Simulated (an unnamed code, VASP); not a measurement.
# Mo (Mo(100) film of 3 layers) in two plane-wave programs, part 2 of 2

One calculation is typed for both programs; each brings its own data sets. How far apart do they land? Of the first pair: The structure shown is the start of the unnamed-code relaxation below; VASP solves that cell, so the two are compared at the walk's first step.

VASP 6.6.1 and the unnamed code.

So far. Step 3 (VASP: single point, LDA, start cell, pair 1): The run ends at a pressure of -4.93 GPa, with forces up to 1.9 eV/Å.

## (6) VASP: single point, LDA, start cell, pair 2

Level of this step: LDA; plane waves and PAW (Mo_sv) (VASP).

The same cell, functional (in two slightly different forms), mesh and smearing now go to VASP, with its own data sets.

Contents of INCAR:

```
SYSTEM = Mo
PREC = Accurate
ENCUT = 400
EDIFF = 1E-06
NELM = 120
ISMEAR = 1
SIGMA = 0.2
LREAL = .FALSE.
ALGO = Normal
GGA = CA
NBANDS = 27
LASPH = .TRUE.
LORBIT = 11
LWAVE = .FALSE.
LCHARG = .FALSE.
ISIF = 2
LDIPOL = .TRUE.
IDIPOL = 3
DIPOL = 0.5 0.5 0.235
LVHAR = .TRUE.
GGA_COMPAT = .FALSE.
NELMDL = -8
KPAR = 2
```

Contents of POSCAR:

```
Mo
1.0
    2.9528260000      0.0000000000      0.0000000000
    0.0000000000      2.9528260000      0.0000000000
    0.0000000000      0.0000000000     30.1000000000
Mo
3
Direct
    0.0000000000      0.0000000000      0.1842135216
    0.5000000000      0.5000000000      0.2350498339
    0.0000000000      0.0000000000      0.2858861462
```

Contents of KPOINTS:

```
Automatic mesh
0
Gamma
10 10 1
0 0 0
```

PAW data sets: Mo_sv (LDA family, release 64).

Started as:

```sh
$ mpirun -np 2 vasp_std
```

Numbers of over 12 decimals in the logs are rounded to 6 here.

The log of the run:

```text
[... set-up lines as in an earlier step ...]
 entering main loop
       N       E                     dE             d eps       ncg     rms          rms(c)
DAV:   1     0.255954910481E+03    0.25595E+03   -0.24305E+04  1798   0.104E+03
DAV:   2    -0.275757275243E+02   -0.28353E+03   -0.28019E+03  1460   0.322E+02
DAV:   3    -0.351202445392E+02   -0.75445E+01   -0.72992E+01  1291   0.472E+01
DAV:   4    -0.353748905948E+02   -0.25465E+00   -0.24699E+00  1590   0.630E+00
[...]
DAV:  26    -0.320159250230E+02   -0.11496E-05   -0.35516E-08   603   0.122E-03    0.753E-04
DAV:  27    -0.320159262487E+02   -0.12257E-05   -0.47313E-08   628   0.670E-04    0.468E-04
DAV:  28    -0.320159265036E+02   -0.25489E-06   -0.14039E-08   603   0.111E-03
   1 F= -.32015927E+02 E0= -.32013925E+02  d E =-.600527E-02
```

OUTCAR, selected parts (step 6):

```text
  Total        0.1040046      0.1040046      0.1068565      0.0000000      0.0000000      0.0000000
  in kB        0.6349230      0.6349230      0.6523330      0.0000000      0.0000000      0.0000000
  external PRESSURE =       0.6407263 kB  Pullay stress =       0.0000000 kB

 POSITION                                       TOTAL-FORCE (eV/Angst)
 -----------------------------------------------------------------------------------
      0.00000      0.00000      5.54483         0.000000     -0.000000     -0.113431
      1.47641      1.47641      7.07500         0.000000      0.000000      0.000000
      0.00000      0.00000      8.60517         0.000000      0.000000      0.113431
 -----------------------------------------------------------------------------------
    total drift:                               -0.000000      0.000000      0.000231

  FREE ENERGIE OF THE ION-ELECTRON SYSTEM (eV)
  ---------------------------------------------------
  free  energy   TOTEN  =       -32.0159265036 eV

  energy  without entropy=      -32.0099212293  energy(sigma->0) =      -32.01392475

[... 3 further parts left out ...]
[key lines of the parts left out:]
E-fermi :  -1.4487
```

The run ends at a pressure of 0.06 GPa, with forces up to 0.11 eV/Å.

## (7) Differences

Forces (eV/Å; atoms numbered as in POSCAR):

```csv
atom,"unnamed code x, y, z","VASP x, y, z"
Mo1,"0.000, 0.000, -0.021","0.000, 0.000, -0.113"
Mo2,"0.000, 0.000, 0.000","0.000, 0.000, 0.000"
Mo3,"0.000, 0.000, 0.021","0.000, 0.000, 0.113"
```

The forces differ by 44 meV/Å r.m.s., where the r.m.s. force is 0.010 eV/Å in the unnamed code and 0.053 eV/Å in VASP: the atoms lie near their places of rest in the unnamed code, so a percentage would say little (all taken over all components). Where the cell holds vacuum, a pressure given here is an average over it and none of the material.

## (8) the unnamed code: zone-centre phonons, LDA

Second derivatives magnify differences that forces hide, and they need a tight electronic threshold.

The cell is taken from a series of runs on this material, whose earlier steps may have relaxed, scaled, displaced or heated it; both programs get it as it stands.

Contents of input.yaml:

```yaml
crystal:
  lattice:
    - [2.9505434339, 0.0, 0.0]
    - [0.0, 2.9505434339, 0.0]
    - [0.0, 0.0, 30.099999972]
  atoms:
    - { symbol: Mo, position: [0.0, 0.0, 0.1841110806] }
    - { symbol: Mo, position: [0.5, 0.5, 0.2350498341] }
    - { symbol: Mo, position: [0.0, 0.0, 0.2859885876] }
  periodic: [true, true, false]
kpoints:
  mp_grid: { grid: [6, 6, 1] }
hamiltonian:
  xc: lda
scf:
  occupations: { method: methfessel_paxton, width: 0.2 }
output:
  eigenvalues: true
phonons:
  method: dfpt
  qmesh: [2, 2, 1]
  temperatures: { t_max: 1000, t_step: 50 }
  qpath:
    path: [[0.0, 0.0, 0.0], [0.0, 0.5, 0.0], [0.5, 0.5, 0.0], [0.0, 0.0, 0.0]]
    npoints: 10
```

Started as:

```sh
$ dft run input.yaml --threads 4 --pin off --max-ram 16384MiB --backend cpu --events-out ev --progress --plain --runs-dir out
```

The log of the run:

```text
[...]
largest difference from the sums on the solved wave vectors: F 9.03e-2 eV, S 1.10e-4 and C_V 2.72e-5 eV/K
  zero-point energy: 0.052434 eV/cell   skipped modes (ω ≤ 0): 291, of them read as no rigid motion or as one in doubt: 288 (3.762e0 modes/cell left out, lowest -201.56 cm⁻¹)   left out of the sums: 4.19e-1 of the cell's modes: C_V's classical limit lies that fraction below 3 k_B per atom; for a crystal, a wire or a layer, F and S can be off by more, and a phonons.interpolated_qmesh denser along its periods is the remedy for the sampling
[key lines of the parts left out:]
SCF converged after 12 iterations
Free energy (F): -14524.106249 eV
Fermi energy:    -4.621093 eV
```

Elapsed: 84 s, on 4 threads of Arm Neoverse V1, shared host; peak memory 0.79 GiB.

## (9) VASP: zone-centre phonons, LDA

The same cell, functional (in two slightly different forms), mesh and smearing now go to VASP, with its own data sets.

INCAR, as its differences from that of step 6:

```diff
@@ -2,4 +2,4 @@
 PREC = Accurate
-ENCUT = 400
-EDIFF = 1E-06
+ENCUT = 500
+EDIFF = 1E-08
 NELM = 120
@@ -20,2 +20,3 @@
 LVHAR = .TRUE.
+IBRION = 8
 GGA_COMPAT = .FALSE.
```

Contents of POSCAR:

```
Mo
1.0
    2.9505434339      0.0000000000      0.0000000000
    0.0000000000      2.9505434339      0.0000000000
    0.0000000000      0.0000000000     30.0999999720
Mo
3
Direct
    0.0000000000      0.0000000000      0.1841110806
    0.5000000000      0.5000000000      0.2350498341
    0.0000000000      0.0000000000      0.2859885876
```

Contents of KPOINTS:

```
Automatic mesh
0
Gamma
6 6 1
0 0 0
```

Started as:

```sh
$ mpirun -np 2 vasp_std
```

The log of the run:

```text
[... set-up lines as in an earlier step ...]
 entering main loop
       N       E                     dE             d eps       ncg     rms          rms(c)
DAV:   1     0.329046760030E+03    0.32905E+03   -0.25653E+04   804   0.123E+03
DAV:   2    -0.247175134586E+02   -0.35376E+03   -0.34914E+03   657   0.359E+02
DAV:   3    -0.349394256378E+02   -0.10222E+02   -0.97372E+01   617   0.567E+01
DAV:   4    -0.353401256215E+02   -0.40070E+00   -0.39098E+00   784   0.778E+00
[...]
DAV:  30    -0.319470614201E+02   -0.39892E-07    0.55732E-10   328   0.242E-04    0.370E-05
DAV:  31    -0.319470614339E+02   -0.13786E-07    0.12057E-09   306   0.100E-04    0.667E-06
DAV:  32    -0.319470614400E+02   -0.60390E-08    0.13552E-09   309   0.455E-05
   1 F= -.31947061E+02 E0= -.31935019E+02  d E =-.361264E-01
 Linear response reoptimize wavefunctions to high precision
DAV:   1    -0.319470614409E+02   -0.89403E-09    0.15245E-09   320   0.280E-05
DAV:   2    -0.319470614408E+02    0.72760E-10    0.15709E-09   303   0.101E-05
[...]
RMM:  19    -0.675138975049E+00    0.77014E-07    0.33801E-08  1462   0.136E-04    0.376E-05
RMM:  20    -0.675138953363E+00    0.21686E-07    0.14380E-09  1629   0.107E-04    0.308E-05
RMM:  21    -0.675138958508E+00   -0.51451E-08    0.24738E-08  1515   0.896E-05    0.281E-05
 first order change of Fermi-energy   0.21345E-02
 force on displaced ion       2 direction 1 :  -6.232   0.000  -0.000
 Linear response progress:
  Degree of freedom:   4/  4
       N       E                     dE             d eps       ncg     rms          rms(c)
RMM:   1    -0.120513251533E+01   -0.12051E+01   -0.16379E-01   935   0.233E+01
RMM:   2    -0.108205668275E+01    0.12308E+00   -0.32957E-01   777   0.333E+00    0.268E+00
RMM:   3    -0.108506119658E+02   -0.97686E+01   -0.78891E+00  1140   0.822E+00    0.210E+01
RMM:   4    -0.880083726075E+00    0.99705E+01   -0.50773E+00   932   0.714E+00    0.878E-01
[...]
RMM:  38    -0.856798618158E+00    0.92429E-09    0.24653E-07   566   0.627E-05    0.384E-07
RMM:  39    -0.856798616782E+00    0.13760E-08    0.18648E-07   481   0.626E-05    0.355E-07
RMM:  40    -0.856798617147E+00   -0.36482E-09    0.22016E-07   436   0.625E-05    0.382E-07
 first order change of Fermi-energy   0.14639E+00
 force on displaced ion       2 direction 3 :   0.000  -0.000  -4.000
 Linear response finished
```

OUTCAR, selected parts (step 9):

```text
  Total        0.2517698      0.2517698      1.0232348      0.0000000      0.0000000      0.0000000
  in kB        1.5393725      1.5393725      6.2562683      0.0000000      0.0000000      0.0000000
  external PRESSURE =       3.1116711 kB  Pullay stress =       0.0000000 kB

 POSITION                                       TOTAL-FORCE (eV/Angst)
 -----------------------------------------------------------------------------------
      0.00000      0.00000      5.54174         0.000000      0.000000     -0.341632
      1.47527      1.47527      7.07500         0.000000     -0.000000     -0.000000
      0.00000      0.00000      8.60826         0.000000      0.000000      0.341632
 -----------------------------------------------------------------------------------
    total drift:                                0.000000      0.000000      0.000061

[... 1 part as in an earlier step ...]

[... 1 further part left out ...]
```

Energies printed during the response cycles are not total energies of the cell.

## (10) Side by side

What differs besides the data sets and the points named for the pairs above, as far as they apply: VASP's run holds the zone centre alone; the cutoff is 420 eV in the unnamed code and 500 eV in VASP. Total energies have different zeros and are not compared.

The two programs side by side:

```csv
quantity,unnamed code,VASP,difference
frequency 1 of the sorted lists (cm⁻¹),0.0,-56.1,+56.1
```

That frequency is where the two lists differ most. Here are all the zone-centre modes by rising frequency (cm⁻¹; imaginary ones negative). Three are rigid translations and should lie at zero:

```csv
program,modes
unnamed code,"0.0, 0.0, 0.0, 84.2, 84.2, 159.8, 159.8, 161.1, 182.1"
VASP,"-56.1, 0.0, 0.0, 88.4, 88.4, 162.8, 162.8, 181.3, 187.0"
```

Not compared: the zone-centre modes one by one (VASP has an acoustic mode far from zero). Where the cell holds vacuum, a pressure given here is an average over it and none of the material.

## (11) Summary of results

```
r.m.s. force difference (single point, LDA, start cell, pair 1)          : 2.9 % of the r.m.s. force
r.m.s. force difference (single point, LDA, start cell, pair 2)          : 44 meV/Å
difference in frequency 1 of the sorted lists (zone-centre phonons, LDA) : 56 cm⁻¹
```

The r.m.s. force difference is 44 meV/Å (single point, LDA, start cell, pair 2), beyond the 12 meV/Å picked in this series as the mark of a large difference. What causes the difference of the single point, LDA, start cell, pair 2 pair stays open here. What causes the difference of the zone-centre phonons, LDA pair stays open here. 4 further pairs of this series are not shown here. Such differences can come from data sets, numerical settings and the points named under the comparisons, not from the functional's error against experiment.

## Correction: the dipole correction in a response run

The input of VASP's phonon run in step 9 combines linear response (IBRION = 8) with the dipole correction (LDIPOL). VASP doesn't warn of that, but in this version the combination can spoil the modes that move atoms along the normal. The modes show it: a free slab can be moved in any direction at no cost, so three of them must be zero, yet only two lie within 10 cm⁻¹ of zero.

The rerun leaves the dipole correction out. Changes to INCAR:

```diff
-LDIPOL = .TRUE.
-IDIPOL = 3
-DIPOL = 0.5 0.5 0.235
-LVHAR = .TRUE.
```

The runs of the test:

| run | LDIPOL |
| --- | --- |
| first run | on |
| rerun | off |
| finite displacements | on |

The modes in cm⁻¹, with imaginary ones negative and each column sorted, so that a row need not be the same vibration throughout:

| no. | first run | rerun | finite displacements | unnamed code, unchanged |
| --- | --- | --- | --- | --- |
| 1 | -56.1 | -0.1 | -0.2 | 0.0 |
| 2 | 0.0 | 0.0 | -0.2 | 0.0 |
| 3 | 0.0 | 0.0 | 0.0 | 0.0 |
| 4 | 88.4 | 88.4 | 86.4 | 84.2 |
| 5 | 88.4 | 88.4 | 86.4 | 84.2 |
| 6 | 162.8 | 162.8 | 162.3 | 159.8 |
| 7 | 162.8 | 162.8 | 162.3 | 159.8 |
| 8 | 181.3 | 178.1 | 166.7 | 161.1 |
| 9 | 187.0 | 182.1 | 182.3 | 182.1 |

Finite displacements (IBRION = 6) are an independent check, and do work with the dipole correction. Row by row, the rerun and that check differ most at no. 8 (178.1 against 166.7 cm⁻¹). Where the two methods differ, the frequency stays in doubt. The first run was on 2 MPI ranks of Intel Xeon 6975P-C (Granite Rapids), shared host. The new runs used another build of VASP 6.6.1, on 2 MPI ranks of AMD EPYC (Zen 3) in a virtual machine, shared host.

Row by row, the first run and the rerun differ most at no. 1 (-56.1 against -0.1 cm⁻¹). Row by row, the rerun and the unnamed code differ most at no. 8 (178.1 against 161.1 cm⁻¹). The new values replace the first ones. The other numbers above are still those of the first settings.

[Lines on the potential files, build, host, timing and source positions are cut from VASP's logs without a mark.]

[Logs are printed without paths, hosts, clocks, repeated set-up lines and the standing remarks that a program may print on its own settings, such as how far it seeks lower states.]

[Hosts, paths, dates, database ids (printed as entryN), source tags and the programs' standing remarks are cut or masked in the printed files.]

[VASP runs that did not converge can be left out without a line of their own.]
